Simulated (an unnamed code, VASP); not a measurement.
# Cross-check of WS2 between VASP and the unnamed code, part 2 of 2

Wanted: the spread between two codes on one cell, functional and k mesh. The cell is taken from a series of runs on this material, whose earlier steps may have relaxed, scaled, displaced or heated it; both programs get it as it stands.

VASP 6.6.1 and the unnamed code.

So far: The structure; the unnamed code: G0W0 gap, PBE.

**3. VASP: G0W0 gap, PBE**

Level of this step: G0W0 on PBE, no spin polarisation; plane waves and PAW (W_sv_GW, S_GW) (VASP).

The same cell, functional and mesh now go to VASP, with its own data sets.

Lines of VASP's logs that name or quote its potential files are left out.

The run reads the wave functions of an earlier VASP run, which isn't shown here.

File INCAR:

```
SYSTEM = WS2
PREC = Accurate
ENCUT = 340
ISMEAR = 0
SIGMA = 0.01
LREAL = .FALSE.
GGA = PE
NBANDS = 272
LASPH = .TRUE.
ALGO = EVGW0
NELMGW = 1
ENCUTGW = 44
NOMEGA = 64
PRECFOCK = Fast
NBANDSGW = 48
LWAVE = .FALSE.
LCHARG = .FALSE.
```

File POSCAR:

```
WS2
1.0
    3.1569631836      0.0000000000      0.0000000000
   -1.5784815918      2.7340103158      0.0000000000
    0.0000000000      0.0000000000     42.9000000000
W S
2 4
Direct
    0.3333333333      0.6666666667      0.4221039433
    0.3333333333      0.6666666667      0.5778960567
    0.6666666667      0.3333333333      0.4588163664
    0.6666666667      0.3333333333      0.3853475740
    0.6666666667      0.3333333333      0.6146524260
    0.6666666667      0.3333333333      0.5411836336
```

File KPOINTS:

```
Automatic mesh
0
Gamma
9 9 1
0 0 0
```

Potentials, in the order of the species: W_sv_GW and S_GW (PBE family, release 64).

Launch:

```
> mpirun -np 16 vasp_std
```

Numbers of over 12 decimals in the logs are rounded to 6 here.

Log:

```text
[banner, memory and clock lines left out]
running   16 mpi-ranks, on    1 nodes
 distrk:  each k-point on   16 cores,    1 groups
 distr:  one band on    1 cores,   16 groups

 POSCAR found type information on POSCAR W S
 POSCAR found :  2 types and       6 ions
|                                                                             |
|           W    W    AA    RRRRR   N    N  II  N    N   GGGG   !!!           |
|           W    W   A  A   R    R  NN   N  II  NN   N  G    G  !!!           |
|           W    W  A    A  R    R  N N  N  II  N N  N  G       !!!           |
|           W WW W  AAAAAA  RRRRR   N  N N  II  N  N N  G  GGG   !            |
|           WW  WW  A    A  R   R   N   NN  II  N   NN  G    G                |
|           W    W  A    A  R    R  N    N  II  N    N   GGGG   !!!           |
|                                                                             |
|     For optimal performance we recommend to set                             |
|       NCORE = 2 up to number-of-cores-per-socket                            |
|     NCORE specifies how many cores store one orbital (NPAR=cpu/NCORE).      |
|     This setting can greatly improve the performance of VASP for DFT.       |
|     The default, NCORE=1 might be grossly inefficient on modern             |
|     multi-core architectures or massively parallel machines. Do your [...]  |
|     Unfortunately you need to use the default for GW and RPA                |
|     calculations (for HF NCORE is supported but not extensively tested      |
|     yet).                                                                   |
|                                                                             |

|                                                                             |
|           W    W    AA    RRRRR   N    N  II  N    N   GGGG   !!!           |
|           W    W   A  A   R    R  NN   N  II  NN   N  G    G  !!!           |
|           W    W  A    A  R    R  N N  N  II  N N  N  G       !!!           |
|           W WW W  AAAAAA  RRRRR   N  N N  II  N  N N  G  GGG   !            |
|           WW  WW  A    A  R   R   N   NN  II  N   NN  G    G                |
|           W    W  A    A  R    R  N    N  II  N    N   GGGG   !!!           |
|                                                                             |
|     The default for ENCUTGWSOFT is different in this version of VASP.       |
|     please manually set ENCUTGWSOFT =44 in the INCAR file.                  |
|                                                                             |

 LDA part: xc-table for (Slater+PW92), standard interpolation
 found WAVECAR, reading the header
 POSCAR, INCAR and KPOINTS ok, starting setup
 FFT: planning ... GRIDC
 FFT: planning ... GRID_SOFT
 FFT: planning ... GRID
 reading WAVECAR
 the WAVECAR file was read successfully
 initial charge from wavefunction

 The Fermi energy was updated, please check that it is located mid-gap
 values below the HOMO (VB) or above the LUMO (CB) will cause erroneous energies
 E-fermi :  -0.9225

 calculate exact exchange contribution
 the WAVEDER file was read successfully
energies w=
    0.000    0.000    0.782    0.000    1.562    0.000    2.339    0.000
    3.111    0.000    3.877    0.000    4.636    0.000    5.388    0.000
    6.130    0.000    6.863    0.000    7.587    0.000    8.301    0.000
    9.006    0.000    9.701    0.000   10.388    0.000   11.067    0.000
   11.738    0.000   12.403    0.000   13.063    0.000   13.717    0.000
   14.369    0.000   15.018    0.000   15.666    0.000   16.314    0.000
   16.964    0.000   17.616    0.000   18.274    0.000   18.937    0.000
   19.608    0.000   20.289    0.000   20.981    0.000   21.687    0.000
   22.409    0.000   23.149    0.000   23.910    0.000   24.696    0.000
   25.509    0.000   26.353    0.000   27.232    0.000   28.151    0.000
   29.116    0.000   30.132    0.000   31.206    0.000   32.346    0.000
   33.562    0.000   34.865    0.000   36.267    0.000   37.783    0.000
   39.432    0.000   41.236    0.000   43.221    0.000   45.420    0.000
   47.874    0.000   50.634    0.000   53.765    0.000   57.350    0.000
   61.501    0.000   66.366    0.000   72.148    0.000   79.136    0.000
   87.748    0.000   98.621    0.000  112.767    0.000  131.905    0.000
 responsefunction array rank=     272
 LDA part: xc-table for (Slater+PW92), standard interpolation

 allocating   4 responsefunctions rank=   272
 shmem allocating  64 responsefunctions rank=   272
 response function shared by NCSHMEM nodes    1
 Doing            4  frequencies on each core in blocks of           64
NQ=   1    0.0000    0.0000    0.0000,
|.........|.........|.........|.........|.........|.........|.........|.........
 performed       1349000 updates of chi_q(r,r)
 total number of BLAS operations        713.06 Gflops
NQ=   2    0.1111    0.0000    0.0000,
|.........|.........|.........|.........|.........|.........|.........|.........
 performed       3795000 updates of chi_q(r,r)
 total number of BLAS operations       1945.97 Gflops
NQ=   3    0.2222   -0.0000    0.0000,
|.........|.........|.........|.........|.........|.........|.........|.........
 performed       6241000 updates of chi_q(r,r)
 total number of BLAS operations       3139.89 Gflops
NQ=   4    0.3333    0.0000    0.0000,
|.........|.........|.........|.........|.........|.........|.........|.........
 performed       8687000 updates of chi_q(r,r)
 total number of BLAS operations       4392.52 Gflops
NQ=   5    0.4444   -0.0000    0.0000,
|.........|.........|.........|.........|.........|.........|.........|.........
 performed      11133000 updates of chi_q(r,r)
 total number of BLAS operations       5625.42 Gflops
NQ=   6    0.1111    0.1111    0.0000,
|.........|.........|.........|.........|.........|.........|.........|.........
 performed      13814000 updates of chi_q(r,r)
 total number of BLAS operations       6955.32 Gflops
NQ=   7    0.2222    0.1111    0.0000,
|.........|.........|.........|.........|.........|.........|.........|.........
 performed      16965000 updates of chi_q(r,r)
 total number of BLAS operations       8505.83 Gflops
NQ=   8    0.3333    0.1111    0.0000,
|.........|.........|.........|.........|.........|.........|.........|.........
 performed      20116000 updates of chi_q(r,r)
 total number of BLAS operations      10094.07 Gflops
NQ=   9    0.4444    0.1111    0.0000,
|.........|.........|.........|.........|.........|.........|.........|.........
 performed      22797000 updates of chi_q(r,r)
 total number of BLAS operations      11371.10 Gflops
NQ=  10    0.2222    0.2222    0.0000,
|.........|.........|.........|.........|.........|.........|.........|.........
 performed      25478000 updates of chi_q(r,r)
 total number of BLAS operations      12669.14 Gflops
NQ=  11    0.3333    0.2222    0.0000,
|.........|.........|.........|.........|.........|.........|.........|.........
 performed      28629000 updates of chi_q(r,r)
 total number of BLAS operations      14049.53 Gflops
NQ=  12    0.3333    0.3333    0.0000,
|.........|.........|.........|.........|.........|.........|.........|.........
 performed      30265000 updates of chi_q(r,r)
 total number of BLAS operations      14660.44 Gflops
 resolving degeneracies of screened two electron integrals

 calculate QP shifts <psi_nk| G(iteration)W_0 |psi_nk>: iteration 1
 entering main loop
```

OUTCAR, selected parts (step 3):

```text
ion  position               nearest neighbor table
   1  0.333  0.667  0.422-   3 2.41   3 2.41   3 2.41   4 2.41   4 2.41   4 2.41
   2  0.333  0.667  0.578-   6 2.41   6 2.41   6 2.41   5 2.41   5 2.41   5 2.41
   3  0.667  0.333  0.459-   1 2.41   1 2.41   1 2.41
   4  0.667  0.333  0.385-   1 2.41   1 2.41   1 2.41
   5  0.667  0.333  0.615-   2 2.41   2 2.41   2 2.41
   6  0.667  0.333  0.541-   2 2.41   2 2.41   2 2.41

  LATTYP: Found a hexagonal cell.
 ALAT       =     3.1569631836
 C/A-ratio  =    13.5890086469

 Subroutine GETGRP returns: Found 12 space group operations
 (whereof 12 operations were pure point group operations)

The static configuration has the point symmetry D_3h.

 Found     12 irreducible k-points:

   k-points           NKPTS =     12   k-points in BZ     NKDIM =     81   number of bands    NBANDS=    272

   dimension x,y,z NGX =    20 NGY =   20 NGZ =  270
   dimension x,y,z NGXF=    40 NGYF=   40 NGZF=  540

   ENCUT  =  340.0 eV  24.99 Ry    5.00 a.u.   4.75  4.75 64.50*2*pi/ulx,y,z

   NELECT =      52.0000    total number of electrons

  energy-cutoff  :      340.00
  volume of cell :      370.28
      direct lattice vectors                 reciprocal lattice vectors
     3.156963184  0.000000000  0.000000000     0.316760108  0.182881534  0.000000000
    -1.578481592  2.734010316  0.000000000     0.000000000  0.365763068  0.000000000
     0.000000000  0.000000000 42.900000000     0.000000000  0.000000000  0.023310023

 k-points in reciprocal lattice and weights: Automatic mesh
   0.00000000  0.00000000  0.00000000       0.012
   0.11111111  0.00000000  0.00000000       0.074
   0.22222222 -0.00000000  0.00000000       0.074
   0.33333333  0.00000000  0.00000000       0.074
   0.44444444 -0.00000000  0.00000000       0.074
   0.11111111  0.11111111  0.00000000       0.074
   0.22222222  0.11111111  0.00000000       0.148
   0.33333333  0.11111111  0.00000000       0.148
   0.44444444  0.11111111  0.00000000       0.074
   0.22222222  0.22222222  0.00000000       0.074
   0.33333333  0.22222222  0.00000000       0.148
   0.33333333  0.33333333  0.00000000       0.025

 E-fermi :  -0.9225

 QP shifts <psi_nk| G(iteration)W_0 |psi_nk>: iteration 1
 for sc-GW calculations column KS-energies equals QP-energies in previous step
 and V_xc(KS)=  KS-energies - (<T + V_ion + V_H > + <T+V_H+V_ion>^1  + <V_x>^1)
 k-point   1 :       0.0000    0.0000    0.0000
  band No.  KS-energies  QP-energies   sigma(KS)   V_xc(KS)     V^pw_x(r,r')   Z            occupation Imag(sigma)
    ...
     23      -3.5358      -3.4995     -15.1476     -15.1944     -17.1115       0.7764       2.0000       0.2081
     24      -3.5358      -3.4995     -15.1476     -15.1944     -17.1115       0.7764       2.0000       0.2081
     25      -2.2957      -2.3277     -13.9467     -13.9055     -15.1296       0.7784       2.0000       0.1617
     26      -1.7949      -1.7108     -14.5474     -14.6556     -15.6311       0.7776       2.0000       0.1369
     27       0.9459       2.1524     -13.3520     -14.8979     -10.2586       0.7805       0.0000      -0.2361
     28       0.9459       2.1524     -13.3520     -14.8979     -10.2586       0.7805       0.0000      -0.2361
     29       0.9793       2.1936     -13.3692     -14.9264     -10.2820       0.7798       0.0000      -0.2379
     30       0.9793       2.1936     -13.3692     -14.9264     -10.2820       0.7798       0.0000      -0.2379
    ...

 k-point   2 :       0.1111    0.0000    0.0000
  band No.  KS-energies  QP-energies   sigma(KS)   V_xc(KS)     V^pw_x(r,r')   Z            occupation Imag(sigma)
    ...
     23      -3.5014      -3.6359     -14.1200     -13.9467     -16.3481       0.7763       2.0000       0.2291
     24      -3.1933      -3.3472     -13.9216     -13.7234     -16.1891       0.7762       2.0000       0.2266
     25      -2.3547      -2.3615     -14.1729     -14.1642     -15.4291       0.7773       2.0000       0.1658
     26      -1.9654      -1.8780     -14.6447     -14.7572     -15.8395       0.7773       2.0000       0.1465
     27       0.5509       1.6097     -12.8477     -14.2044      -9.9631       0.7804       0.0000      -0.2267
     28       0.7273       1.8418     -13.0097     -14.4398     -10.0666       0.7793       0.0000      -0.2377
     29       0.8064       1.9808     -13.2585     -14.7571     -10.0955       0.7837       0.0000      -0.2330
     30       0.8968       2.0608     -13.4202     -14.9227     -10.5136       0.7747       0.0000      -0.2470
    ...

 k-point   3 :       0.2222   -0.0000    0.0000
  band No.  KS-energies  QP-energies   sigma(KS)   V_xc(KS)     V^pw_x(r,r')   Z            occupation Imag(sigma)
    ...
     23      -3.7869      -4.0646     -13.4214     -13.0618     -15.9570       0.7724       2.0000       0.2679
     24      -3.3743      -3.5903     -13.6432     -13.3636     -16.0941       0.7726       2.0000       0.2490
     25      -2.7786      -2.7728     -14.4102     -14.4176     -15.8856       0.7746       2.0000       0.1906
     26      -2.6025      -2.5552     -14.5711     -14.6322     -16.0217       0.7749       2.0000       0.1796
     27       0.1042       1.0588     -12.4971     -13.7127      -9.6121       0.7853       0.0000      -0.2091
     28       0.4751       1.5213     -12.9126     -14.2533      -9.9595       0.7804       0.0000      -0.2301
     29       0.6202       1.7690     -13.6676     -15.1477     -10.7470       0.7761       0.0000      -0.2333
     30       0.6657       1.8223     -13.7133     -15.2052     -10.7954       0.7752       0.0000      -0.2351
    ...

 k-point   4 :       0.3333    0.0000    0.0000
  band No.  KS-energies  QP-energies   sigma(KS)   V_xc(KS)     V^pw_x(r,r')   Z            occupation Imag(sigma)
    ...
     23      -3.5348      -3.6122     -14.4532     -14.3532     -16.8004       0.7740       2.0000       0.2368
     24      -3.5126      -3.5847     -14.4796     -14.3866     -16.8184       0.7741       2.0000       0.2354
     25      -3.2689      -3.3290     -14.0974     -14.0200     -15.7572       0.7759       2.0000       0.2191
     26      -3.1373      -3.1710     -14.2153     -14.1719     -15.8823       0.7761       2.0000       0.2110
     27       0.4386       1.4497     -12.9933     -14.2877      -9.8666       0.7812       0.0000      -0.2349
     28       0.6291       1.8131     -14.3353     -15.8659     -11.1793       0.7735       0.0000      -0.2464
     29       0.6602       1.8500     -14.3667     -15.9052     -11.2109       0.7733       0.0000      -0.2478
     30       0.7648       1.8642     -13.4300     -14.8444     -10.2346       0.7773       0.0000      -0.2566
    ...

[... 4 further parts left out ...]
```

**4. Comparison**

Known differences besides the potentials themselves: fixed occupations in the unnamed code, narrow Gaussian smearing in VASP; the unnamed code cuts the interaction across the vacuum, VASP repeats the sheet without a dipole correction; the cutoff is 420 eV in the unnamed code and 340 eV in VASP; the unnamed code integrates over frequency by contour deformation, VASP on a grid of NOMEGA points; the unnamed code's G0W0 levels solve the quasiparticle equation, VASP's are linearised. Total energies have different zeros and are not compared.

Both answers:

```tsv
quantity	unnamed code	VASP	difference
G0W0 gap on the mesh (eV)	2.35	2.62	-0.27
Kohn-Sham gap under it (eV)	1.75	1.74	0.00
```

Where the cell holds vacuum, a pressure given here is an average over it and none of the material.

**5. Results**

```
difference in G0W0 gap on the mesh (G0W0 gap, PBE) : -0.27 eV
```

In words: The difference in G0W0 gap on the mesh is -0.27 eV (G0W0 gap, PBE). What causes the difference of the G0W0 gap, PBE pair stays open here. How closely two codes agree says nothing of how well the functional describes the real material.

**Correction: the frequency grid was too coarse**

VASP gave no warning about it, but the frequency grid of VASP's run of step 3 is coarse. With NOMEGA = 64 and the range left to VASP, the grid reaches 132 eV, and near 10 eV its points lie 0.69 eV apart. Unless CSHIFT is set, fewer frequencies also mean a wider broadening of the response, and a wide broadening shifts the quasiparticle levels.

The cure is more frequencies, with the end of the grid's dense part (OMEGAMAX) set by hand. CSHIFT is fixed as well, or the broadening would change with every grid. After a fresh ground state and empty bands, the GW step runs with these changes:

```diff
-NOMEGA = 64
+NOMEGA = 384
+MAXMEM = 1400
+OMEGAMAX = 30
+CSHIFT = 0.2
```

MAXMEM only caps each rank's memory. Started by `mpirun -np 17 vasp_std`, it gives these band edges in OUTCAR:

```text
 k-point   1 :       0.0000    0.0000    0.0000
  band No.  KS-energies  QP-energies   sigma(KS)   V_xc(KS)     V^pw_x(r,r')   Z            occupation Imag(sigma)
    ...
     26      -1.7949      -1.6534     -14.4721     -14.6556     -15.6311       0.7712       2.0000       0.0202
    ...
 k-point   7 :       0.2222    0.1111    0.0000
  band No.  KS-energies  QP-energies   sigma(KS)   V_xc(KS)     V^pw_x(r,r')   Z            occupation Imag(sigma)
    ...
     27      -0.0502       0.8050     -12.8057     -13.9084      -9.8615       0.7756       0.0000      -0.0348
```

All runs of the test:

| run | NOMEGA | OMEGAMAX (eV) | CSHIFT (eV) | spacing near 10 eV (eV) | gap (eV) |
| --- | --- | --- | --- | --- | --- |
| first run | 64 | default | default | 0.69 | 2.623 |
| the same again | 64 | default | default | 0.69 | 2.623 |
| test | 192 | 30 | 0.4 | 0.29 | 2.476 |
| test | 192 | 30 | 0.2 | 0.29 | 2.456 |
| rerun | 384 | 30 | 0.2 | 0.14 | 2.458 |

Doubling the grid from 192 to 384 points moves the gap by 2 meV. Halving the broadening from 0.4 to 0.2 eV moves it by 19 meV. The rerun is thus converged in the frequency integration to about 0.02 eV. Differences are taken before rounding. The first run was on 16 MPI ranks of Intel Xeon Platinum 8259CL at 2.50GHz (Skylake/Cascade Lake), shared host. The new runs used another build of VASP 6.6.1, on 17 MPI ranks of AMD EPYC (Zen 3) in a virtual machine, shared host.

The quasiparticle gap on this mesh is 2.46 eV, not 2.62 eV: the first grid put it 0.17 eV (7 %) too high. The GW correction to the starting gap is +0.71 eV in place of +0.88 eV. The smallest direct gap goes from 2.89 to 2.74 eV. Any other number that rests on VASP's first quasiparticle levels is still that of the coarse grid. Convergence in the bands, the response cutoff and the k mesh is a separate matter, which this test doesn't settle.

Beside the unnamed code, whose run is unchanged:

| quantity (eV) | unnamed code | VASP, first | VASP, rerun | difference, first | difference, rerun |
| --- | --- | --- | --- | --- | --- |
| G0W0 gap | 2.35 | 2.62 | 2.46 | -0.27 | -0.10 |

The two programs' G0W0 gaps were 0.27 eV apart, and now are 0.10 eV apart. Most of the first difference came from VASP's frequency grid.

[Lines on the potential files, build, host, timing and source positions are cut from VASP's logs without a mark.]

[Logs are printed without paths, hosts, clocks, repeated set-up lines and the standing remarks that a program may print on its own settings, such as how far it seeks lower states.]

[Hosts, paths, dates, database ids (printed as entryN), source tags and the programs' standing remarks are cut or masked in the printed files.]

[VASP runs that did not converge can be left out without a line of their own.]
